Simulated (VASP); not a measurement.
# RbCrS3 (Pm-3m) in VASP: notebook, part 3 of 3

VASP 6.6.1.

**4. Relaxation of cell and atoms, PBEsol**

This run uses another cell than the first one, of 21.87 Å³/atom.

File INCAR:

```
SYSTEM = RbCrS3
ALGO = Normal ; EDIFF = 1E-7
EDIFFG = -0.01 ; ENCUT = 600
GGA = PS ; IBRION = 2
ISIF = 3 ; ISMEAR = -1
LASPH = .TRUE. ; LCHARG = .FALSE.
LREAL = .FALSE. ; LWAVE = .FALSE.
NELM = 100 ; NSW = 100
PREC = Accurate ; SIGMA = 0.02
```

File KPOINTS:

```
k-points
0
G
  4 4 4
  0 0 0
```

File POSCAR:

```
RbCrS3
1.0
    4.7817000000      0.0000000000      0.0000000000
    0.0000000000      4.7817000000      0.0000000000
    0.0000000000      0.0000000000      4.7817000000
Rb Cr S
1 1 3
Direct
    0.0000000000      0.0000000000      0.0000000000
    0.5000000000      0.5000000000      0.5000000000
    0.5000000000      0.5000000000      0.0000000000
    0.5000000000      0.0000000000      0.5000000000
    0.0000000000      0.5000000000      0.5000000000
```

Potentials or basis: VASP PAW PBE potentials, release 64 (Rb_sv, Cr_pv, S).

Started as:

```
cat potpaw_PBE.64/Rb_sv/POTCAR potpaw_PBE.64/Cr_pv/POTCAR potpaw_PBE.64/S/POTCAR > POTCAR
mpirun -np 1 vasp_std > vasp.out
```

OUTCAR:

```text
SYSTEM = RbCrS3
   EDIFF = 1E-7
   EDIFFG = -0.01
   ENCUT = 600
   GGA = PS
   IBRION = 2
   ISIF = 3
   ISMEAR = -1
   LASPH = .TRUE.
   LREAL = .FALSE.
   NELM = 100
   NSW = 100
   PREC = Accurate

 ion  position               nearest neighbor table
   1  0.000  0.000  0.000-   3 3.38   4 3.38   5 3.38   4 3.38   5 3.38   3 3.38   5 3.38   5 3.38
                             3 3.38   4 3.38   4 3.38   3 3.38   2 4.14   2 4.14   2 4.14   2 4.14
   2  0.500  0.500  0.500-   3 2.39   4 2.39   5 2.39   3 2.39   4 2.39   5 2.39   1 4.14   1 4.14
                             1 4.14   1 4.14   1 4.14   1 4.14   1 4.14   1 4.14
   3  0.500  0.500  0.000-   2 2.39   2 2.39   1 3.38   1 3.38   1 3.38   1 3.38
   4  0.500  0.000  0.500-   2 2.39   2 2.39   1 3.38   1 3.38   1 3.38   1 3.38
   5  0.000  0.500  0.500-   2 2.39   2 2.39   1 3.38   1 3.38   1 3.38   1 3.38

  LATTYP: Found a simple cubic cell.
 ALAT       =     4.7817000000

  Lattice vectors:

 A1 = (   4.7817000000,   0.0000000000,   0.0000000000)
 A2 = (   0.0000000000,   4.7817000000,   0.0000000000)
 A3 = (   0.0000000000,   0.0000000000,   4.7817000000)

Analysis of symmetry for initial positions (statically):
=====================================================================
 Subroutine PRICEL returns:
 Original cell was already a primitive cell.

 Routine SETGRP: Setting up the symmetry group for a
 simple cubic supercell.

 Subroutine GETGRP returns: Found 48 space group operations
 (whereof 48 operations were pure point group operations)
 out of a pool of 48 trial point group operations.

The static configuration has the point symmetry O_h .

Analysis of symmetry for dynamics (positions and initial velocities):
=====================================================================
 Subroutine PRICEL returns:
 Original cell was already a primitive cell.

 Routine SETGRP: Setting up the symmetry group for a
 simple cubic supercell.

 Subroutine GETGRP returns: Found 48 space group operations
 (whereof 48 operations were pure point group operations)
 out of a pool of 48 trial point group operations.

The dynamic configuration has the point symmetry O_h .

[... 93 lines left out ...]
   IBRION =      2    ionic relax: 0-MD 1-quasi-New 2-CG
   NFREE  =      1    steps in history (QN), initial steepest desc. (CG)
   ISIF   =      3    stress and relaxation
   ISYM   =      2    0-nonsym 1-usesym 2-fastsym
   POTIM  = 0.5000    time-step for ionic-motion
   TEBEG  =    0.0;   TEEND  =   0.0 temperature during run
   PSTRESS=    0.0 pullay stress
   NELECT =      39.0000    total number of electrons
   NUPDOWN=      -1.0000    fix difference up-down
   EMIN   =  10.00;   EMAX   =-10.00  energy-range for DOS
   EFERMI =   0.00;   METHOD = LEGACY
   ISMEAR =    -1;   SIGMA  =   0.02  broadening in eV -4-tet -1-fermi 0-gaus
   EFERMI_NEDOS =   21; number of points for ismear=-14 and -15
   IALGO  =     38    algorithm
   IMIX   =      4    mixing-type and parameters
     AMIX     =   0.40;   BMIX     =  1.00
     AMIX_MAG =   1.60;   BMIX_MAG =  1.00
  volume/ion in A,a.u.               =      21.87       147.56
  Fermi-wavevector in a.u.,A,eV,Ry     =   1.161041  2.194048 18.340859  1.348015
  Thomas-Fermi vector in A             =   2.297617
   LORBIT       =      0    0 simple, 1 ext, 2 COOP (PROOUT), +10 PAW based schemes
   GGA     = PS    functional components
   LHFCALC =     F    Hartree Fock is set to
   AEXX    =    0.0000 exact exchange contribution
   IVDW    =     0    specifies the selected vdW correction
   LEPSILON=     F    determine dielectric tensor
   LRPA    =     F    only Hartree local field effects (RPA)
 conjugate gradient relaxation of ions
 non-spin polarized calculation
  energy-cutoff  :      600.00
  volume of cell :      109.33
 maximum number of plane-waves:      3743
 NGX is ok and might be reduce to    40
   NGX = 19   NGY = 19   NGZ = 19

--------------------------------------- Ionic step        1  -------------------------------------------

 number of electron      38.9999982 magnetization

 Free energy of the ion-electron system (eV)
  ---------------------------------------------------
  ext. energy  EPLUGINS =         0.00000000
  ---------------------------------------------------
  free energy    TOTEN  =       -26.09292965 eV

  energy without entropy =      -26.08133186  energy(sigma->0) =      -26.08713075

 E-fermi :   3.3904     XC(G=0):  -9.7967

 val. band max:        3.3530709490   @ k =   0.2500   0.2500   0.0000
 cond. band min:       3.4202169906   @ k =   0.2500   0.2500   0.0000
 fundamental gap:      0.0671460416
 Fermi energy:         3.3904018875

 k-point     1 :       0.0000    0.0000    0.0000
  band No.  band energies     occupation
      1     -40.3168      2.00000
      2     -40.3168      2.00000
      3     -40.3168      2.00000
      4     -22.0658      2.00000
      5      -9.8306      2.00000
      6      -8.1649      2.00000
[... 326 lines left out ...]
--------------------------------------- Ionic step        3  -------------------------------------------

 number of electron      39.0000003 magnetization

 Free energy of the ion-electron system (eV)
  ---------------------------------------------------
  ext. energy  EPLUGINS =         0.00000000
  ---------------------------------------------------
  free energy    TOTEN  =       -26.42119544 eV

  energy without entropy =      -26.41245339  energy(sigma->0) =      -26.41682441

 E-fermi :   4.6193     XC(G=0): -10.3787

 val. band max:        4.5654096466   @ k =   0.2500   0.2500   0.0000
 cond. band min:       4.6480910017   @ k =   0.2500   0.2500   0.0000
 fundamental gap:      0.0826813551
 Fermi energy:         4.6193415616

 k-point     1 :       0.0000    0.0000    0.0000
  band No.  band energies     occupation
      1     -39.1102      2.00000
      2     -39.1102      2.00000
      3     -39.1102      2.00000
      4     -20.9169      2.00000
      5      -9.2848      2.00000
      6      -7.2545      2.00000
[... 281 lines left out ...]
  FREE ENERGIE OF THE ION-ELECTRON SYSTEM (eV)
  ---------------------------------------------------
  free  energy   TOTEN  =       -26.4211954381 eV

  energy  without entropy=      -26.4124533853  energy(sigma->0) =      -26.41682441

 reached required accuracy - stopping structural energy minimisation
```

OSZICAR:

```text
N       E                     dE             d eps       ncg     rms          rms(c)
DAV:   1     0.357595857807E+03    0.35760E+03   -0.20778E+04   460   0.176E+03
DAV:   2    -0.111846375288E+00   -0.35771E+03   -0.35439E+03   558   0.396E+02
DAV:   3    -0.332308086908E+02   -0.33119E+02   -0.31159E+02   596   0.107E+02
[... 51 lines left out ...]
DAV:   8    -0.264212037009E+02    0.40599E-04   -0.12654E-04   574   0.802E-02    0.346E-02
DAV:   9    -0.264211956190E+02    0.80818E-05   -0.31022E-05   596   0.324E-02    0.807E-03
DAV:  10    -0.264211952882E+02    0.33082E-06   -0.45867E-06   588   0.144E-02    0.330E-03
DAV:  11    -0.264211954492E+02   -0.16106E-06   -0.28061E-07   373   0.435E-03    0.149E-03
DAV:  12    -0.264211954381E+02    0.11180E-07   -0.45307E-08   230   0.154E-03
   3 F= -.26421195E+02 E0= -.26416824E+02  d E =-.328266E+00
```

It took 2 min on 1 thread of AMD EPYC 7R43 (Zen 3), shared host; peak memory 0.23 GiB.

What came out:

```
Free energy                           : -26.4212 eV
Relaxed volume                        : 19.34 Å³/atom
Relaxed cell                          : a = 4.590 Å, b = 4.590 Å, c = 4.590 Å, α = 90.00°, β = 90.00°, γ = 90.00°
Space group after relaxing (to 0.1 Å) : Pm-3m (No. 221)
Energy gained by relaxing             : 65.7 meV/atom
Ionic steps                           : 3
Pressure after relaxing               : 0.0 GPa
```

Step by step:
```csv
step,energy change (eV),largest force (eV/Å),pressure (GPa),volume (Å³)
1,0.0000,0.0000,-7.46,109.33
2,-0.3084,0.0000,2.41,94.01
3,-0.3283,0.0000,0.02,96.69
```

Final structure:
```
CELL_PARAMETERS angstrom
4.58973 0.00000 0.00000
0.00000 4.58973 0.00000
0.00000 0.00000 4.58973
ATOMIC_POSITIONS crystal
Rb 0.00000 0.00000 0.00000
Cr 0.50000 0.50000 0.50000
S 0.50000 0.50000 0.00000
S 0.50000 0.00000 0.50000
S 0.00000 0.50000 0.50000
```

Caveat: the highest band isn't always empty, so the run may have too few bands; the PAW data sets were made with another functional, which shifts forces and pressure a little; the run has no spin polarisation. Spin polarisation is off, so any magnetic state and its effect on volume and gap are missing.

**5. The runs side by side**

| task | cell | k mesh | cutoff (eV) | smearing | gap on the mesh (eV) | pressure (GPa) |
| --- | --- | --- | --- | --- | --- | --- |
| single point | a = 4.590 Å, 5 atoms | 4 × 4 × 4 | 520 | fermi-dirac 0.02 eV | none | 0.1 |
| single point | a = 4.590 Å, 5 atoms | 6 × 6 × 6 | 520 | gaussian 0.08 eV | none | -0.2 |
| relaxation of cell and atoms | relaxed from a = 4.782 Å, 5 atoms | 4 × 4 × 4 | 600 | fermi-dirac 0.02 eV | - | 0.0 |

Alike in all rows: level PBEsol; potentials or basis VASP PAW PBE potentials, release 64 (Rb_sv, Cr_pv, S); no spin polarisation.

Caveats: the PAW data sets were made with another functional, which shifts forces and pressure a little; the run has no spin polarisation; the highest band isn't always empty, so the run may have too few bands (at least some runs).

Total energies depend on the potentials used, so only differences within one code and one set of settings carry meaning.

Checking the settings:

The output of one of the VASP runs behind these results (RbCrS3, PBEsol, 4×4×4 mesh) holds a warning:

```
Your highest band is occupied at some k-points! Unless you are
performing a calculation for an insulator or semiconductor, without
unoccupied bands, you have included TOO FEW BANDS!! Please increase
the parameter NBANDS in file INCAR to ensure that the highest band
is unoccupied at all k-points. It is always recommended to include
a few unoccupied bands to accelerate the convergence of
molecular-dynamics runs (even for insulators or semiconductors),
since the presence of unoccupied bands improves wavefunction
prediction and helps to suppress 'band-crossings'.
```

With 23 bands the highest one wasn't always empty. A run without an empty band can't tell whether further states should be occupied, and if they should, its results are off.

The run was repeated with this line in the INCAR, all else as before:

```
NBANDS = 33
```

The warning no longer appears.

|  | first run | second run |
| --- | --- | --- |
| energy per atom, σ → 0 (eV) | -5.2834 | -5.2841 |
| relaxed volume per atom (Å³) | 19.34 | 19.35 |
| relaxed length of the first cell vector (Å) | 4.590 | 4.591 |

Here the values hardly move, which could only be known by checking.

Both runs used VASP 6.6.1, the later one in a build with local bug fixes. The second took 133 s on one core of an Intel Xeon Platinum 8375C, on a shared host.
